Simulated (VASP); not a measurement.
# Mg2Ge2N (P-3m1) in VASP: a series of runs

Runs on Mg2Ge2N. Level: PBE. Tasks: single point, relaxation of cell and atoms.

All numbers are computed with VASP 6.6.1; they aren't measurements. Logs are shortened: lines on timing, memory, paths and dates and some standing lists are left out, and cuts for length are marked.

## Step 1: The cell of the first run

It takes space group P-3m1 (No. 164, trigonal). The conventional cell has a = 3.156 Å, b = 3.156 Å, c = 8.474 Å, α = 90.00°, β = 90.00°, γ = 120.00°. Within 2.8 Å of Mg (site symmetry 3m) lie 3 N at 2.15 Å and 3 Ge at 2.39 Å. Within 3.2 Å of Ge (site symmetry 3m) lie 3 Mg at 2.39 Å and 6 Ge at 3.16 Å. N (site symmetry -3m) has 6 Mg at 2.15 Å within 2.8 Å.

## Step 2: Single point, PBE

Contents of INCAR:

```
SYSTEM = Mg2Ge2N
PREC = Accurate ; ENCUT = 520
EDIFF = 1E-6 ; ISMEAR = 0
SIGMA = 0.1 ; LREAL = .False.
LASPH = .True. ; NELM = 80
ALGO = Normal ; ISIF = 2
LWAVE = .False. ; LCHARG = .True.
GGA = PE ; LELF = .True.
LVHAR = .True. ; NBANDS = 26
```

Contents of KPOINTS:

```
Automatic mesh
0
Gamma
  6 6 2
  0 0 0
```

Contents of POSCAR:

```
Mg2Ge2N
1.0
    3.1563538500      0.0000000000      0.0000000000
   -1.5781769200      2.7334826200      0.0000000000
    0.0000000000      0.0000000000      8.4735918400
Mg Ge N
2 2 1
Direct
    0.6666666700      0.3333333300      0.8658250600
    0.3333333300      0.6666666700      0.1341749400
    0.3333333300      0.6666666700      0.6841193400
    0.6666666700      0.3333333300      0.3158806600
    0.0000000000      0.0000000000      0.0000000000
```

Potentials or basis: VASP PAW PBE potentials, release 64 (Mg, Ge_d, N).

Command:

```sh
> cat potpaw_PBE.64/Mg/POTCAR potpaw_PBE.64/Ge_d/POTCAR potpaw_PBE.64/N/POTCAR > POTCAR
> mpirun -np 1 vasp_std > vasp.out
```

OUTCAR:

```text
SYSTEM = Mg2Ge2N
   PREC = Accurate
   ENCUT = 520
   EDIFF = 1E-6
   ISMEAR = 0
   LREAL = .False.
   LASPH = .True.
   NELM = 80
   ISIF = 2
   GGA = PE

 ion  position               nearest neighbor table
   1  0.667  0.333  0.866-   5 2.15   5 2.15   5 2.15   3 2.39   3 2.39   3 2.39   2 2.91   2 2.91
                             2 2.91
   2  0.333  0.667  0.134-   5 2.15   5 2.15   5 2.15   4 2.39   4 2.39   4 2.39   1 2.91   1 2.91
                             1 2.91
   3  0.333  0.667  0.684-   1 2.39   1 2.39   1 2.39
   4  0.667  0.333  0.316-   2 2.39   2 2.39   2 2.39
   5  0.000  0.000  0.000-   1 2.15   2 2.15   2 2.15   1 2.15   1 2.15   2 2.15

  LATTYP: Found a hexagonal cell.
 ALAT       =     3.1563538500
 C/A-ratio  =     2.6846140334

  Lattice vectors:

 A1 = (   3.1563538500,   0.0000000000,   0.0000000000)
 A2 = (  -1.5781769200,   2.7334826200,   0.0000000000)
 A3 = (   0.0000000000,   0.0000000000,   8.4735918400)

Analysis of symmetry for initial positions (statically):
=====================================================================
 Subroutine PRICEL returns:
 Original cell was already a primitive cell.

 Routine SETGRP: Setting up the symmetry group for a
 hexagonal supercell.

 Subroutine GETGRP returns: Found 12 space group operations
 (whereof 12 operations were pure point group operations)
 out of a pool of 24 trial point group operations.

The static configuration has the point symmetry D_3d.

Analysis of symmetry for dynamics (positions and initial velocities):
=====================================================================
 Subroutine PRICEL returns:
 Original cell was already a primitive cell.

 Routine SETGRP: Setting up the symmetry group for a
 hexagonal supercell.

 Subroutine GETGRP returns: Found 12 space group operations
 (whereof 12 operations were pure point group operations)
 out of a pool of 24 trial point group operations.

The dynamic configuration has the point symmetry D_3d.

 Subroutine INISYM returns: Found 12 space group operations
 (whereof 12 operations are pure point group operations),
 and found     1 'primitive' translations

----------------------------------------------------------------------------------------

                                     Primitive cell

  volume of cell :      73.1088

  direct lattice vectors                    reciprocal lattice vectors
     3.156353850  0.000000000  0.000000000     0.316821259  0.182916838  0.000000000
[... 84 lines left out ...]
   NSW    =      0    number of steps for IOM
   IBRION =     -1    ionic relax: 0-MD 1-quasi-New 2-CG
   NFREE  =      0    steps in history (QN), initial steepest desc. (CG)
   ISIF   =      2    stress and relaxation
   ISYM   =      2    0-nonsym 1-usesym 2-fastsym
   POTIM  = 0.5000    time-step for ionic-motion
   TEBEG  =    0.0;   TEEND  =   0.0 temperature during run
   PSTRESS=    0.0 pullay stress
   NELECT =      37.0000    total number of electrons
   NUPDOWN=      -1.0000    fix difference up-down
   EMIN   =  10.00;   EMAX   =-10.00  energy-range for DOS
   EFERMI =   0.00;   METHOD = LEGACY
   ISMEAR =     0;   SIGMA  =   0.10  broadening in eV -4-tet -1-fermi 0-gaus
   EFERMI_NEDOS =   21; number of points for ismear=-14 and -15
   IALGO  =     38    algorithm
   IMIX   =      4    mixing-type and parameters
     AMIX     =   0.40;   BMIX     =  1.00
     AMIX_MAG =   1.60;   BMIX_MAG =  1.00
  volume/ion in A,a.u.               =      14.62        98.67
  Fermi-wavevector in a.u.,A,eV,Ry     =   1.304625  2.465383 23.157732  1.702045
  Thomas-Fermi vector in A             =   2.435548
   LORBIT       =      0    0 simple, 1 ext, 2 COOP (PROOUT), +10 PAW based schemes
   GGA     = PE    functional components
   LHFCALC =     F    Hartree Fock is set to
   AEXX    =    0.0000 exact exchange contribution
   IVDW    =     0    specifies the selected vdW correction
   LEPSILON=     F    determine dielectric tensor
   LRPA    =     F    only Hartree local field effects (RPA)
 non-spin polarized calculation
 Gauss-broadening in eV      SIGMA  =   0.10
  energy-cutoff  :      520.00
  volume of cell :       73.11
 maximum number of plane-waves:      1986
 NGX is ok and might be reduce to    24
   NGX = 11   NGY = 11   NGZ = 31

 number of electron      37.0000022 magnetization

 Free energy of the ion-electron system (eV)
  ---------------------------------------------------
  ext. energy  EPLUGINS =         0.00000000
  ---------------------------------------------------
  free energy    TOTEN  =       -17.65125793 eV

  energy without entropy =      -17.63925868  energy(sigma->0) =      -17.64525831

 E-fermi :   5.4788     XC(G=0): -10.7739

 val. band max:        5.4162946045   @ k =   0.1667   0.1667   0.0000
 cond. band min:       5.5079208868   @ k =   0.3333   0.0000   0.5000
 fundamental gap:      0.0916262823
 Fermi energy:         5.4788254447

 k-point     1 :       0.0000    0.0000    0.0000
  band No.  band energies     occupation
      1     -19.3609      2.00000
      2     -19.3573      2.00000
      3     -19.3483      2.00000
      4     -19.3483      2.00000
      5     -19.3473      2.00000
      6     -19.3473      2.00000
[... 395 lines left out ...]
     25      13.2167      0.00000
     26      13.7609      0.00000

------------------------ aborting loop because EDIFF is reached ----------------------------------------

  FORCE on cell =-STRESS in cart. coord.  units (eV):
  Direction    XX          YY          ZZ          XY          YZ          ZX
  --------------------------------------------------------------------------------------
  -------------------------------------------------------------------------------------
  Total        9.3139623      9.3139623     10.0777627      0.0000000     -0.0000000      0.0000000
  in kB      204.1152794    204.1152798    220.8539475      0.0000004     -0.0000000      0.0000000
  external PRESSURE =     209.6948356 kB  Pullay stress =       0.0000000 kB

 VOLUME and BASIS-vectors are now :
 -----------------------------------------------------------------------------
  energy-cutoff  :      520.00
  volume of cell :       73.11
      direct lattice vectors                 reciprocal lattice vectors
     3.156353850  0.000000000  0.000000000     0.316821259  0.182916838  0.000000000
    -1.578176920  2.733482620  0.000000000     0.000000000  0.365833678  0.000000000
     0.000000000  0.000000000  8.473591840     0.000000000  0.000000000  0.118013709

 POSITION                                       TOTAL-FORCE (eV/Angst)
 -----------------------------------------------------------------------------------
      1.57818      0.91116      7.33665        -0.000000     -0.000000      4.848852
     -0.00000      1.82232      1.13694        -0.000000      0.000000     -4.848852
     -0.00000      1.82232      5.79695         0.000000      0.000000     -5.125939
      1.57818      0.91116      2.67664        -0.000000      0.000000      5.125939
      0.00000      0.00000      0.00000        -0.000000      0.000000      0.000000
 -----------------------------------------------------------------------------------
    total drift:                                0.000000      0.000000     -0.000000

  FREE ENERGIE OF THE ION-ELECTRON SYSTEM (eV)
  ---------------------------------------------------
  free  energy   TOTEN  =       -17.6512579317 eV

  energy  without entropy=      -17.6392586800  energy(sigma->0) =      -17.64525831
```

stdout:

```text
POSCAR found type information on POSCAR MgGeN
 POSCAR found :  3 types and       5 ions
 scaLAPACK will be used
 LDA part: xc-table for (Slater+PW92), standard interpolation
 POSCAR, INCAR and KPOINTS ok, starting setup
 FFT: planning ... GRIDC
 FFT: planning ... GRID_SOFT
 FFT: planning ... GRID
 WAVECAR not read
 entering main loop
```

It took 20 s on 1 thread of Intel Xeon Platinum 8488C (Sapphire Rapids), shared host; peak memory 0.19 GiB.

What came out:

* Free energy: -17.6513 eV
* Pressure: 21.0 GPa
* Largest force: 5.126 eV/Å

Forces in eV/Å, atoms in the order of the input:
```
Mg   0.000  0.000  4.849
Mg   0.000  0.000 -4.849
Ge   0.000  0.000 -5.126
Ge   0.000  0.000  5.126
N    0.000  0.000  0.000
```

Caveat: the k points lie up to 0.38 Å⁻¹ apart; forces of over 1 eV/Å act on the atoms, so gaps and moduli don't describe the material at rest.

## Step 3: Single point, PBE

This run uses another cell than the first one, of 16.34 Å³/atom, 1.117 times its volume.

Contents of INCAR:

```
PREC = Accurate
ENCUT = 520
EDIFF = 1E-6
ISMEAR = 0
SIGMA = 0.1
LREAL = False
LASPH = True
NELM = 80
ALGO = Normal
ISIF = 2
LWAVE = False
LCHARG = False
GGA = PE
NBANDS = 26
```

Contents of KPOINTS:

```
Automatic mesh
0
Gamma
  6 6 2
```

Contents of POSCAR:

```
Mg2Ge2N
1.0
    3.2790568646     -0.0000000030      0.0000000000
   -1.6395284297      2.8397465467      0.0000000000
    0.0000000000      0.0000000000      8.7717828691
Mg Ge N
2 2 1
Direct
    0.6666666667      0.3333333333      0.8830943292
    0.3333333333      0.6666666667      0.1169056708
    0.3333333333      0.6666666667      0.6019856203
    0.6666666667      0.3333333333      0.3980143797
    0.0000000000      0.0000000000      0.0000000000
```

Potentials or basis: VASP PAW PBE potentials, release 64 (Mg, Ge_d, N).

Command:

```sh
> cat potpaw_PBE.64/Mg/POTCAR potpaw_PBE.64/Ge_d/POTCAR potpaw_PBE.64/N/POTCAR > POTCAR
> mpirun -np 1 vasp_std > vasp.out
```

OUTCAR:

```text
PREC = Accurate
   ENCUT = 520
   EDIFF = 1E-6
   ISMEAR = 0
   LREAL = False
   LASPH = True
   NELM = 80
   ISIF = 2
   GGA = PE

 ion  position               nearest neighbor table
   1  0.667  0.333  0.883-   5 2.15   5 2.15   5 2.15   2 2.79   2 2.79   2 2.79   3 3.11   3 3.11
                             3 3.11
   2  0.333  0.667  0.117-   5 2.15   5 2.15   5 2.15   1 2.79   1 2.79   1 2.79   4 3.11   4 3.11
                             4 3.11
   3  0.333  0.667  0.602-   4 2.60   4 2.60   4 2.60   1 3.11   1 3.11   1 3.11
   4  0.667  0.333  0.398-   3 2.60   3 2.60   3 2.60   2 3.11   2 3.11   2 3.11
   5  0.000  0.000  0.000-   1 2.15   2 2.15   1 2.15   2 2.15   1 2.15   2 2.15
[... 598 lines left out ...]
  -------------------------------------------------------------------------------------
  Total        0.0463276      0.0463276     -0.0889412      0.0000000      0.0000000     -0.0000000
  in kB        0.9087273      0.9087273     -1.7446048      0.0000000      0.0000000     -0.0000000
  external PRESSURE =       0.0242833 kB  Pullay stress =       0.0000000 kB

 VOLUME and BASIS-vectors are now :
 -----------------------------------------------------------------------------
  energy-cutoff  :      520.00
  volume of cell :       81.68
      direct lattice vectors                 reciprocal lattice vectors
     3.279056865 -0.000000003  0.000000000     0.304965739  0.176072051  0.000000000
    -1.639528430  2.839746547  0.000000000     0.000000000  0.352144103  0.000000000
     0.000000000  0.000000000  8.771782869     0.000000000  0.000000000  0.114001910

 POSITION                                       TOTAL-FORCE (eV/Angst)
 -----------------------------------------------------------------------------------
      1.63953      0.94658      7.74631        -0.000000     -0.000000      0.049581
      0.00000      1.89316      1.02547        -0.000000      0.000000     -0.049581
      0.00000      1.89316      5.28049        -0.000000      0.000000      0.028993
      1.63953      0.94658      3.49130         0.000000     -0.000000     -0.028993
      0.00000      0.00000      0.00000        -0.000000     -0.000000      0.000000
 -----------------------------------------------------------------------------------
    total drift:                                0.000000      0.000000     -0.000000

  FREE ENERGIE OF THE ION-ELECTRON SYSTEM (eV)
  ---------------------------------------------------
  free  energy   TOTEN  =       -21.8212507851 eV

  energy  without entropy=      -21.8132001931  energy(sigma->0) =      -21.81722549
```

OSZICAR:

```text
N       E                     dE             d eps       ncg     rms          rms(c)
DAV:   1     0.274255494897E+03    0.27426E+03   -0.17323E+04   838   0.299E+03
DAV:   2     0.235256450958E+02   -0.25073E+03   -0.24127E+03   744   0.650E+02
DAV:   3    -0.232412303818E+02   -0.46767E+02   -0.46093E+02   872   0.164E+02
DAV:   4    -0.254526191371E+02   -0.22114E+01   -0.22048E+01   864   0.397E+01
DAV:   5    -0.255017646493E+02   -0.49146E-01   -0.49119E-01   914   0.633E+00    0.956E+00
DAV:   6    -0.219297180789E+02    0.35720E+01   -0.13139E+01   884   0.152E+01    0.366E+00
DAV:   7    -0.219094442803E+02    0.20274E-01   -0.11486E+00   890   0.467E+00    0.245E+00
DAV:   8    -0.218419996712E+02    0.67445E-01   -0.41507E-01   992   0.302E+00    0.984E-01
DAV:   9    -0.218205162675E+02    0.21483E-01   -0.11808E-01   880   0.138E+00    0.280E-01
DAV:  10    -0.218228628163E+02   -0.23465E-02   -0.20775E-02   844   0.738E-01    0.207E-01
DAV:  11    -0.218212158915E+02    0.16469E-02   -0.50482E-03   854   0.315E-01    0.362E-02
DAV:  12    -0.218212584432E+02   -0.42552E-04   -0.10959E-03   848   0.146E-01    0.257E-02
DAV:  13    -0.218212505556E+02    0.78876E-05   -0.88308E-05   704   0.462E-02    0.701E-03
DAV:  14    -0.218212509038E+02   -0.34825E-06   -0.12833E-05   766   0.166E-02    0.410E-03
DAV:  15    -0.218212507851E+02    0.11873E-06   -0.14306E-06   580   0.103E-02
   1 F= -.21821251E+02 E0= -.21817225E+02  d E =-.805059E-02
```

It took 21 s on 1 thread of Intel Xeon Platinum 8488C (Sapphire Rapids), shared host; peak memory 0.19 GiB.

What came out:

```yaml
Free_energy: -21.8213 eV
Pressure: 0.0 GPa
Largest_force: 0.050 eV/Å
```

Forces on the atoms (eV/Å):
```
Mg   0.000  0.000  0.050
Mg   0.000  0.000 -0.050
Ge   0.000  0.000  0.029
Ge   0.000  0.000 -0.029
N    0.000  0.000  0.000
```

Caveat: the k points lie up to 0.37 Å⁻¹ apart.

## Step 4: Relaxation of cell and atoms, PBE

Contents of INCAR:

```
SYSTEM = Mg2Ge2N
  ALGO = Normal
  EDIFF = 1E-7
  EDIFFG = -0.04
  ENCUT = 600
  GGA = PE
  IBRION = 2
  ISIF = 3
  ISMEAR = 0
  LASPH = .TRUE.
  LCHARG = .FALSE.
  LREAL = .FALSE.
  LWAVE = .FALSE.
  NELM = 80
  NSW = 90
  PREC = Accurate
  SIGMA = 0.1
```

Contents of KPOINTS:

```
k-points
0
G
  6 6 2
  0 0 0
```

Contents of POSCAR:

```
Mg2Ge2N
1.0
    3.1563538500      0.0000000000      0.0000000000
   -1.5781769200      2.7334826200      0.0000000000
    0.0000000000      0.0000000000      8.4735918400
Mg Ge N
2 2 1
Direct
    0.6666666700      0.3333333300      0.8658250600
    0.3333333300      0.6666666700      0.1341749400
    0.3333333300      0.6666666700      0.6841193400
    0.6666666700      0.3333333300      0.3158806600
    0.0000000000      0.0000000000      0.0000000000
```

Command:

```sh
> cat potpaw_PBE.64/Mg/POTCAR potpaw_PBE.64/Ge_d/POTCAR potpaw_PBE.64/N/POTCAR > POTCAR
> mpirun -np 1 vasp_std > vasp.out
```

It took 8.9 min on 1 thread of Intel Xeon Platinum 8488C (Sapphire Rapids), shared host; peak memory 0.24 GiB.

Results (log left out):

```yaml
Free_energy: -21.8217 eV
Relaxed_volume: 16.25 Å³/atom
Relaxed_cell: a = 3.264 Å, b = 3.264 Å, c = 8.804 Å, α = 90.00°, β = 90.00°, γ = 120.00°
Space_group_after_relaxing_to_0.05_Å: P-3m1 (No. 164)
Energy_gained_by_relaxing: 833.7 meV/atom
Ionic_steps: 29
Pressure_after_relaxing: -0.2 GPa
Largest_force_after_relaxing: 0.033 eV/Å
```

Forces in eV/Å, atoms in the order of the input:
```
Mg   0.000  0.000 -0.033
Mg   0.000  0.000  0.033
Ge   0.000  0.000 -0.032
Ge   0.000  0.000  0.032
N    0.000  0.000  0.000
```

Stress tensor (GPa, compression positive):
```
-0.38  0.00  0.00
 0.00 -0.38  0.00
 0.00  0.00  0.12
```

The path:
```
step  energy change (eV)  largest force (eV/Å)  pressure (GPa)  volume (Å³)
   1              0.0000                5.1252           20.92        73.11
   2             -2.8664                1.2055           -7.08        95.22
   3             -2.8832                1.4010           -5.96        92.81
   4             -3.4908                0.9569           -1.82        86.52
   5             -3.6395                1.2061            2.41        82.52
   6             -3.8079                0.1519            0.38        83.65
   7             -3.8079                0.1532            0.38        83.64
   8             -3.8142                0.1507           -0.22        84.18
   9             -3.8159                0.1669           -0.84        84.75
  10             -3.8204                0.1751           -0.57        84.44
  11             -3.8376                0.3502            0.22        83.50
  12             -3.9251                0.7413            0.62        81.61
  13             -4.0386                1.0673            4.45        77.75
  14             -4.0412                1.1571            5.33        77.16
  15             -4.0418                1.1588            5.36        77.14
  16             -4.0430                1.1635            5.51        77.06
  17             -4.0426                1.1720            5.79        76.90
  18             -4.0433                1.1667            5.59        77.00
  19             -4.0446                1.1607            5.58        77.02
  20             -4.0485                1.1426            5.49        77.08
  21             -4.0560                1.1068            5.27        77.21
  22             -4.0702                1.0357            4.86        77.47
  23             -4.0956                0.8966            4.08        77.99
  24             -4.1342                0.6303            2.58        79.03
  25             -4.1666                0.1419           -0.07        81.13
  26             -4.1669                0.1024           -0.26        81.32
  27             -4.1669                0.0837           -0.36        81.41
  28             -4.1673                0.0710           -0.33        81.36
  29             -4.1684                0.0330           -0.22        81.23
```

Final structure:
```xyz
5
Lattice="3.2639 0.0000 0.0000 -1.6320 2.8266 0.0000 0.0000 0.0000 8.8042" Properties=species:S:1:pos:R:3 pbc="T T T"
Mg    1.6320    0.9422    7.7834
Mg    0.0000    1.8844    1.0208
Ge    0.0000    1.8844    5.3279
Ge    1.6320    0.9422    3.4763
N     3.2639    0.0000    0.0000
```

Levels at points of the mesh, in eV from the Fermi level:
| k point | band 16 | band 17 | band 18 | band 19 | band 20 | band 21 |
| --- | --- | --- | --- | --- | --- | --- |
| (0.00, 0.00, 0.00) | -1.19 | -1.19 | 2.76 | 3.14 | 3.77 | 3.77 |
| (0.50, 0.00, 0.00) | -3.61 | -1.96 | -1.77 | 0.26 | 0.73 | 1.08 |
| (0.00, 0.00, 0.50) | -1.19 | -1.19 | 0.34 | 3.77 | 3.77 | 5.11 |
| (0.50, 0.00, 0.50) | -3.04 | -2.72 | -1.96 | -0.44 | 0.71 | 2.21 |

Caveat: the k points lie up to 0.37 Å⁻¹ apart in the final cell.

[end of part 1 of 2]
